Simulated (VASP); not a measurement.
# A single sheet of CrBr2: what the settings do to the level below the vacuum, part 2 of 5

Wanted: the error that each setting leaves in the work function or ionisation potential of a single sheet of CrBr2.

VASP 6.6.1, plane waves and PAW; the level of theory is named at each step.

Still holding for the runs below: The cell holds one magnetic atom, so no antiferromagnetic order fits into it.

So far, highest filled level below the vacuum (eV): step 2 (the base run) 5.07.

### Step 3. Another mesh, mesh points along a 3, k-mesh 3×3×1

Level of this step: PBEsol, spin-polarised from a ferromagnetic start (one magnetic atom a cell); plane waves and PAW (Br, Cr) (VASP).

The mesh decides how well the Fermi level or the band edge is found.

Input file INCAR:

```
SYSTEM = CrBr2
PREC = Normal
ENCUT = 350
EDIFF = 1E-06
NELM = 120
ISMEAR = 0
SIGMA = 0.05
LREAL = .FALSE.
ALGO = Normal
GGA = PS
NBANDS = 17
ISPIN = 2
MAGMOM = 0 0 3
LMAXMIX = 4
LORBIT = 11
LWAVE = .FALSE.
LCHARG = .FALSE.
NCORE = 4
IDIPOL = 3
LDIPOL = .TRUE.
DIPOL = 0.5 0.5 0.5
LVHAR = .TRUE.
LVACPOTAV = .TRUE.
```

Input file POSCAR:

```
CrBr2
1.0
    4.1683699850      0.0000000000      0.0000000000
    2.5597016450      3.2898686630      0.0000000000
    0.0000000000      0.0000000000     18.0160793074
Br Cr
2 1
Direct
    0.5260881120      0.5260881120      0.5837052070
    0.2798100870      0.2798100870      0.4162947930
    0.9029490990      0.9029490990      0.5000000000
```

Input file KPOINTS:

```
Automatic mesh
0
Gamma
3 3 1
0 0 0
```

PAW data sets: Br and Cr (PBE family, release 64).

Started as:

```bash
mpirun -np 4 vasp_std
```

Log:

```text
[banner, memory and clock lines left out]
running    4 mpi-ranks, on    1 nodes
 distrk:  each k-point on    4 cores,    1 groups
 distr:  one band on    4 cores,    1 groups

 POSCAR found type information on POSCAR BrCr
 POSCAR found :  2 types and       3 ions
 [... a notice as in an earlier step ...]

 LDA part: xc-table for (Slater+PW92), standard interpolation
 POSCAR, INCAR and KPOINTS ok, starting setup
 FFT: planning ... GRIDC
 FFT: planning ... GRID_SOFT
 FFT: planning ... GRID
 WAVECAR not read
 entering main loop
       N       E                     dE             d eps       ncg     rms          rms(c)
DAV:   1     0.143700087382E+03    0.14370E+03   -0.51071E+03   272   0.616E+02
DAV:   2     0.660108279424E+01   -0.13710E+03   -0.12975E+03   362   0.170E+02
DAV:   3    -0.149328929719E+02   -0.21534E+02   -0.21154E+02   399   0.776E+01
DAV:   4    -0.156268780005E+02   -0.69399E+00   -0.69258E+00   302   0.169E+01
DAV:   5    -0.156486792822E+02   -0.21801E-01   -0.21793E-01   404   0.304E+00    0.110E+01
DAV:   6    -0.154499722419E+02    0.19871E+00   -0.10245E+01   386   0.332E+01    0.910E+00
DAV:   7    -0.152015060218E+02    0.24847E+00   -0.77835E-01   384   0.168E+01    0.452E+00
DAV:   8    -0.150932155743E+02    0.10829E+00   -0.25098E-01   378   0.413E+00    0.209E+00
DAV:   9    -0.150014122535E+02    0.91803E-01   -0.60215E-02   377   0.234E+00    0.794E-01
DAV:  10    -0.151131565070E+02   -0.11174E+00   -0.15242E-02   348   0.797E-01    0.432E-01
DAV:  11    -0.152437554778E+02   -0.13060E+00   -0.38228E-02   301   0.805E-01    0.319E-01
DAV:  12    -0.153516156271E+02   -0.10786E+00   -0.38428E-02   336   0.866E-01    0.161E-01
DAV:  13    -0.154113570817E+02   -0.59741E-01   -0.11736E-02   311   0.395E-01    0.910E-02
DAV:  14    -0.154378689477E+02   -0.26512E-01   -0.43092E-03   338   0.229E-01    0.357E-02
DAV:  15    -0.154385484965E+02   -0.67955E-03   -0.22102E-04   331   0.843E-02    0.166E-02
DAV:  16    -0.154386329302E+02   -0.84434E-04   -0.20816E-05   322   0.244E-02    0.114E-02
DAV:  17    -0.154387645032E+02   -0.13157E-03   -0.25011E-05   330   0.252E-02    0.494E-03
DAV:  18    -0.154389471018E+02   -0.18260E-03   -0.12972E-05   329   0.147E-02    0.288E-03
DAV:  19    -0.154390354790E+02   -0.88377E-04   -0.63824E-06   323   0.985E-03    0.193E-03
DAV:  20    -0.154391017165E+02   -0.66238E-04   -0.75638E-06   311   0.975E-03    0.105E-03
DAV:  21    -0.154391254852E+02   -0.23769E-04   -0.16317E-06   318   0.483E-03    0.615E-04
DAV:  22    -0.154391392470E+02   -0.13762E-04   -0.96070E-07   281   0.366E-03    0.388E-04
DAV:  23    -0.154391431692E+02   -0.39222E-05   -0.29797E-07   274   0.244E-03    0.298E-04
DAV:  24    -0.154391443005E+02   -0.11313E-05   -0.91543E-08   249   0.161E-03    0.161E-04
DAV:  25    -0.154391451786E+02   -0.87809E-06   -0.35568E-08   250   0.993E-04
 [... a notice as in an earlier step ...]

   1 F= -.15439145E+02 E0= -.15439145E+02  d E =-.224005E-11  mag=     4.0000
```

Wall time 4.2 s (4 MPI ranks of Intel Xeon 6975P-C (Granite Rapids), shared host); peak memory 0.48 GiB; 15 s of CPU time.

Parts of OUTCAR (step 3):

```text
 Found      4 irreducible k-points:

   k-points           NKPTS =      4   k-points in BZ     NKDIM =      4   number of bands    NBANDS=     17

   NELECT =      20.0000    total number of electrons

 E-fermi :  -2.5084

 spin component 1
 k-point     1 :       0.0000    0.0000    0.0000
  band No.  band energies     occupation
    ...
      8      -5.0741      1.00000
      9      -4.1421      1.00000
     10      -3.7084      1.00000
     11      -3.5909      1.00000
     12      -2.7341      1.00000
     13      -1.7296      0.00000
     14       0.2022      0.00000
     15       0.9706      0.00000
     16       2.1531      0.00000
     17       2.3045      0.00000

 k-point     2 :       0.3333    0.0000    0.0000
  band No.  band energies     occupation
    ...
      8      -5.5965      1.00000
      9      -3.7481      1.00000
     10      -3.6334      1.00000
     11      -3.4038      1.00000
     12      -2.8311      1.00000
     13      -2.0303      0.00000
     14       1.5879      0.00000
     15       1.7347      0.00000
     16       3.2576      0.00000
     17       3.4623      0.00000

 k-point     3 :       0.3333    0.3333    0.0000
  band No.  band energies     occupation
    ...
      8      -5.4099      1.00000
      9      -4.1858      1.00000
     10      -3.5404      1.00000
     11      -3.2632      1.00000
     12      -2.8378      1.00000
     13      -1.7696      0.00000
     14       1.5953      0.00000
     15       1.9643      0.00000
     16       3.1349      0.00000
     17       3.4931      0.00000

 k-point     4 :      -0.3333    0.3333    0.0000
  band No.  band energies     occupation
    ...
      8      -5.8800      1.00000
      9      -3.6951      1.00000
     10      -3.5830      1.00000
     11      -3.3561      1.00000
     12      -2.8538      1.00000
     13      -2.0379      0.00000
     14       2.1220      0.00000
     15       2.6396      0.00000
     16       4.0170      0.00000
     17       4.3501      0.00000
    ...

  Total       -1.0423995     -1.4975638     -1.2492098      0.2925011     -0.1744057     -0.3566750
  in kB       -6.7598905     -9.7116006     -8.1010418      1.8968497     -1.1310091     -2.3130133
  external PRESSURE =      -8.1908443 kB  Pullay stress =       0.0000000 kB

 POSITION                                       TOTAL-FORCE (eV/Angst)
 -----------------------------------------------------------------------------------
      3.53956      1.73076     10.51608        -0.118377     -0.057884     -0.397528
      1.88258      0.92054      7.50000         0.118377      0.057884      0.397528
      6.07511      2.97058      9.00804         0.000000      0.000000      0.000000
 -----------------------------------------------------------------------------------
    total drift:                                0.000107      0.000052      0.000075

  FREE ENERGIE OF THE ION-ELECTRON SYSTEM (eV)
  ---------------------------------------------------
  free  energy   TOTEN  =       -15.4391451786 eV

  energy  without entropy=      -15.4391451786  energy(sigma->0) =      -15.43914518

 vacuum level on the upper side and lower side of the slab         2.393         2.393

 total charge
# of ion       s       p       d       tot
------------------------------------------
    1        1.602   3.225   0.020   4.847
    2        1.602   3.225   0.020   4.847
    3        0.281   0.309   4.245   4.834
--------------------------------------------------
tot          3.485   6.759   4.284  14.529

 magnetization (x)
# of ion       s       p       d       tot
------------------------------------------
    1        0.001  -0.042   0.010  -0.032
    2        0.001  -0.042   0.010  -0.032
    3        0.059   0.033   3.665   3.758
--------------------------------------------------
tot          0.060  -0.052   3.684   3.693

[... 8 parts as in an earlier step ...]

[... 6 further parts left out ...]
```

A gap read on the k-mesh alone can miss the band edges.

Numbers from this step:

```yaml
free_energy_toten: -15.44 eV
fermi_energy: -2.508 eV
vacuum_levels: 2.393, 2.393 eV
ionisation_potentials_of_the_upper_and_lower_face: 5.127, 5.127 eV
electron_affinities_of_the_upper_and_lower_face: 4.431, 4.431 eV
highest_filled_level_below_the_vacuum: 5.127 eV
gap_on_the_k_mesh: 0.6962 eV
least_direct_gap_on_the_k_mesh: 0.8008 eV
```

Force by atom:

```
atom  x (eV/Å)  y (eV/Å)  z (eV/Å)   size
 Br1    -0.118    -0.058    -0.398  0.419
 Br2     0.118     0.058     0.398  0.419
 Cr3     0.000     0.000     0.000  0.000
```

Against the base run its depth below the vacuum changes by +0.05 eV and the energy by +7.7 meV an atom.

### Step 4. Another mesh, mesh points along a 5, k-mesh 5×5×1

INCAR, as its differences from that of step 3:

```diff
@@ -17,3 +17,4 @@
 LCHARG = .FALSE.
-NCORE = 4
+KPAR = 2
+NCORE = 2
 IDIPOL = 3
```

POSCAR is that of step 3.

Input file KPOINTS:

```
Automatic mesh
0
Gamma
5 5 1
0 0 0
```

Started as:

```bash
mpirun -np 4 vasp_std
```

Log:

```text
[banner, memory and clock lines left out]
running    4 mpi-ranks, on    1 nodes
[...]
[... a notice as in an earlier step ...]

 LDA part: xc-table for (Slater+PW92), standard interpolation
 POSCAR, INCAR and KPOINTS ok, starting setup
[...]
entering main loop
       N       E                     dE             d eps       ncg     rms          rms(c)
DAV:   1     0.141498720352E+03    0.14150E+03   -0.50596E+03   612   0.615E+02
DAV:   2     0.746754916150E+01   -0.13403E+03   -0.12733E+03   732   0.173E+02
DAV:   3    -0.148451482769E+02   -0.22313E+02   -0.21765E+02   893   0.765E+01
DAV:   4    -0.156474393147E+02   -0.80229E+00   -0.80001E+00   742   0.194E+01
[...]
DAV:  23    -0.154608986480E+02   -0.52395E-05   -0.42210E-07   611   0.262E-03    0.258E-04
DAV:  24    -0.154608997346E+02   -0.10866E-05   -0.96679E-08   637   0.161E-03    0.184E-04
DAV:  25    -0.154609006155E+02   -0.88093E-06   -0.30717E-08   613   0.930E-04
 [... a notice as in an earlier step ...]

   1 F= -.15460901E+02 E0= -.15460901E+02  d E =-.102493E-14  mag=     4.0000
```

Elapsed: 8 s, on 4 MPI ranks; peak memory 0.69 GiB.

OUTCAR, selected parts (step 4):

```text
  Total       -1.1921803     -1.6306947     -1.1852388      0.2818014     -0.1570647     -0.3212113
  in kB       -7.7312092    -10.5749458     -7.6861937      1.8274630     -1.0185543     -2.0830334
  external PRESSURE =      -8.6641162 kB  Pullay stress =       0.0000000 kB

 POSITION                                       TOTAL-FORCE (eV/Angst)
 -----------------------------------------------------------------------------------
      3.53956      1.73076     10.51608        -0.106631     -0.052140     -0.376484
      1.88258      0.92054      7.50000         0.106631      0.052140      0.376484
      6.07511      2.97058      9.00804         0.000000      0.000000      0.000000
 -----------------------------------------------------------------------------------
    total drift:                                0.000107      0.000052      0.000076

  FREE ENERGIE OF THE ION-ELECTRON SYSTEM (eV)
  ---------------------------------------------------
  free  energy   TOTEN  =       -15.4609006155 eV

  energy  without entropy=      -15.4609006155  energy(sigma->0) =      -15.46090062

 magnetization (x)
# of ion       s       p       d       tot
------------------------------------------
    1        0.000  -0.039   0.009  -0.030
    2        0.000  -0.039   0.009  -0.030
    3        0.058   0.034   3.662   3.754
--------------------------------------------------
tot          0.059  -0.045   3.681   3.695

[... 1 part as in an earlier step ...]

[... 2 further parts left out ...]
[key lines of the parts left out:]
E-fermi :  -2.4798
```

Against the base run its depth below the vacuum changes by +0.07 eV and the energy by +0.4 meV an atom.

### Step 5. Another mesh, mesh points along a 12, k-mesh 12×12×1

INCAR, as its differences from that of step 4:

```diff
@@ -17,4 +17,3 @@
 LCHARG = .FALSE.
-KPAR = 2
-NCORE = 2
+KPAR = 4
 IDIPOL = 3
```

POSCAR is that of step 4.

Input file KPOINTS:

```
Automatic mesh
0
Gamma
12 12 1
0 0 0
```

Started as:

```bash
mpirun -np 4 vasp_std
```

Log:

```text
[banner, memory and clock lines left out]
running    4 mpi-ranks, on    1 nodes
[...]
[... a notice as in an earlier step ...]

 LDA part: xc-table for (Slater+PW92), standard interpolation
 POSCAR, INCAR and KPOINTS ok, starting setup
[...]
entering main loop
       N       E                     dE             d eps       ncg     rms          rms(c)
DAV:   1     0.142484202083E+03    0.14248E+03   -0.51314E+03  2924   0.618E+02
DAV:   2     0.730522369263E+01   -0.13518E+03   -0.12781E+03  3646   0.172E+02
DAV:   3    -0.148041960524E+02   -0.22109E+02   -0.21597E+02  4198   0.771E+01
DAV:   4    -0.156481683113E+02   -0.84397E+00   -0.84236E+00  3637   0.202E+01
[...]
DAV:  23    -0.154622240416E+02   -0.46107E-05   -0.32020E-07  2913   0.240E-03    0.239E-04
DAV:  24    -0.154622256320E+02   -0.15904E-05   -0.14469E-07  2765   0.171E-03    0.164E-04
DAV:  25    -0.154622264680E+02   -0.83596E-06   -0.33571E-08  3220   0.103E-03
 [... a notice as in an earlier step ...]

   1 F= -.15462226E+02 E0= -.15462226E+02  d E =-.143564E-11  mag=     4.0000
```

It took 24 s on 4 MPI ranks; peak memory 1.2 GiB; 92 s of CPU time.

OUTCAR, selected parts (step 5):

```text
  Total       -1.1952711     -1.6474517     -1.1840672      0.2905837     -0.1584474     -0.3240390
  in kB       -7.7512526    -10.6836137     -7.6785962      1.8844155     -1.0275211     -2.1013712
  external PRESSURE =      -8.7044875 kB  Pullay stress =       0.0000000 kB

 POSITION                                       TOTAL-FORCE (eV/Angst)
 -----------------------------------------------------------------------------------
      3.53956      1.73076     10.51608        -0.107572     -0.052600     -0.376062
      1.88258      0.92054      7.50000         0.107572      0.052600      0.376062
      6.07511      2.97058      9.00804         0.000000      0.000000      0.000000
 -----------------------------------------------------------------------------------
    total drift:                                0.000107      0.000052      0.000076

  FREE ENERGIE OF THE ION-ELECTRON SYSTEM (eV)
  ---------------------------------------------------
  free  energy   TOTEN  =       -15.4622264680 eV

  energy  without entropy=      -15.4622264680  energy(sigma->0) =      -15.46222647

[... 2 parts as in an earlier step ...]

[... 2 further parts left out ...]
[key lines of the parts left out:]
E-fermi :  -2.4656
```

Against the base run its depth below the vacuum changes by -0.00 eV and the energy by +0.0 meV an atom.

### Step 6. Comparing the runs

Times are for 4 MPI ranks of Intel Xeon 6975P-C (Granite Rapids), shared host. Results by setting:

```csv
no.,mesh points along a,highest filled level below the vacuum (eV),energy at zero smearing (eV),time,memory (GiB)
1,3,5.127,-15.44,4.2 s,0.48
2,5,5.139,-15.46,8 s,0.69
3,12,5.073,-15.46,24 s,1.2
```

### Rerun: LASPH was left off

The input of the single point in step 3 doesn't set LASPH, which is off by default. Inside the PAW spheres, exchange and correlation then miss part of what the density's non-spherical shape contributes. That usually matters most for d and f shells, such as those of Cr, and VASP doesn't warn of it.

The log of the same run has this warning:

```text
 -----------------------------------------------------------------------------
|                                                                             |
|           W    W    AA    RRRRR   N    N  II  N    N   GGGG   !!!           |
|           W    W   A  A   R    R  NN   N  II  NN   N  G    G  !!!           |
|           W    W  A    A  R    R  N N  N  II  N N  N  G       !!!           |
|           W WW W  AAAAAA  RRRRR   N  N N  II  N  N N  G  GGG   !            |
|           WW  WW  A    A  R   R   N   NN  II  N   NN  G    G                |
|           W    W  A    A  R    R  N    N  II  N    N   GGGG   !!!           |
|                                                                             |
|     Did not find any points to average over, which means that no vacuum     |
|     field-free region was found. Please increase the size of  your cell     |
|     in the dimension of the dipole correction to obtain accurate            |
|     workfunction values.                                                    |
|                                                                             |
 -----------------------------------------------------------------------------
```

Levels are measured from the potential in the vacuum, so it has to be flat there. Widening the vacuum shows whether it was wide enough.

The rerun turns LASPH on and has 16 Å more vacuum, with the slab unchanged. Its thresholds are tighter too, and the first input is also run with tightened thresholds, to tell their effect from the setting's. Gentler mixing helps it to converge. Changes to INCAR:

```diff
-EDIFF = 1E-06
+EDIFF = 1E-08
-NELM = 120
+NELM = 500
+AMIN = 0.01
+AMIX = 0.1
+BMIX = 1
+AMIX_MAG = 0.4
+BMIX_MAG = 1
+LASPH = .TRUE.
```

Started by `mpirun -np 4 vasp_std`, it ends with:

```text
DAV:  62    -0.154579579116E+02   -0.17917E-07   -0.47664E-11   239   0.394E-05    0.806E-06
DAV:  63    -0.154579579230E+02   -0.11418E-07   -0.54896E-11   239   0.359E-05    0.358E-06
DAV:  64    -0.154579579271E+02   -0.41109E-08   -0.15779E-11   290   0.237E-05
```

The runs side by side:

| run | LASPH | cell height (Å) | gap (eV) | direct gap (eV) | largest atomic moment (μB) | valence top below the vacuum, upper face (eV) | wall time |
| --- | --- | --- | --- | --- | --- | --- | --- |
| first run | off | 18.0 | 0.696 | 0.801 | 3.758 | 5.127 | 4.2 s |
| tighter thresholds and a steadier solver | off | 18.0 | 0.696 | 0.801 | 3.758 | 5.127 | 13 s |
| test | on | 26.0 | 0.752 | 0.853 | 3.754 | 5.137 | 26 s |
| rerun | on | 34.0 | 0.752 | 0.853 | 3.754 | 5.137 | 36 s |

The last step of the series changes these results by at most 0.001 eV and 0.001 μB, which is about how well the rerun is converged in these settings. The rerun's log still has the warning on the vacuum. The first run was on 4 MPI ranks of Intel Xeon 6975P-C (Granite Rapids), shared host. The new runs used another build of VASP 6.6.1, on 4 MPI ranks of AMD EPYC (Zen 4) in a virtual machine, shared host.

Other runs of this study shared this setting, and were rerun too:

| run | quantity | first | rerun | wall time, on various hosts |
| --- | --- | --- | --- | --- |
| PBEsol single point, 8×8×1 mesh, ENCUT 350 eV, SIGMA 0.05 eV, with tighter thresholds too in the rerun | valence top below the vacuum, lower face (eV) | 5.072 | 5.081 | 15 s (4 ranks) → 3.5 min (4 ranks) |
| PBEsol single point, 5×5×1 mesh, ENCUT 350 eV, SIGMA 0.05 eV (step 4), with tighter thresholds too in the rerun | largest atomic moment (μB) | 3.754 | 3.750 | 8 s (4 ranks) → 97 s (4 ranks) |
|  | valence top below the vacuum, upper face (eV) | 5.139 | 5.147 |  |
| PBEsol single point, 12×12×1 mesh, ENCUT 350 eV, SIGMA 0.05 eV (step 5), with tighter thresholds too in the rerun | gap (eV) | 0.475 | 0.528 | 24 s (4 ranks) → 2.9 min (4 ranks) |
|  | valence top below the vacuum, lower face (eV) | 5.072 | 5.080 |  |
| PBEsol single point, 8×8×1 mesh, ENCUT 210 eV, SIGMA 0.05 eV, with tighter thresholds too in the rerun | valence top below the vacuum, upper face (eV) | 5.068 | 5.092 | 6.4 s (4 ranks) → 74 s (4 ranks) |
| PBEsol single point, 8×8×1 mesh, ENCUT 280 eV, SIGMA 0.05 eV, with tighter thresholds too in the rerun | valence top below the vacuum, upper face (eV) | 5.069 | 5.076 | 12 s (4 ranks) → 2.1 min (4 ranks) |
| PBEsol single point, 8×8×1 mesh, ENCUT 350 eV, SIGMA 0.02 eV, with tighter thresholds too in the rerun | valence top below the vacuum, lower face (eV) | 5.072 | 5.081 | 15 s (4 ranks) → 3.6 min (4 ranks) |
| PBE single point, 8×8×1 mesh, ENCUT 350 eV, SIGMA 0.05 eV, with tighter thresholds too in the rerun | valence top below the vacuum, upper face (eV) | 5.073 | 5.084 | 16 s (4 ranks) → 98 s (4 ranks) |

The gap goes from 0.696 to 0.752 eV (+8.1 %) and the direct gap goes from 0.801 to 0.853 eV (+6.5 %). The new values replace the first ones. The other numbers above are still those of the first settings.

(Continued in part 3 of 5.)

[Lines on the potential files, build, host, timing and source positions are cut from VASP's logs without a mark.]

[Logs are printed without paths, hosts, clocks, repeated set-up lines and the standing remarks that a program may print on its own settings, such as how far it seeks lower states.]

[Hosts, paths, dates, database ids (printed as entryN), source tags and the programs' standing remarks are cut or masked in the printed files.]

[In band tables of VASP the shares of atoms and orbitals are scaled to a sum of 1 inside the atoms' spheres.]

[Runs that stopped without an error message from VASP are left out.]
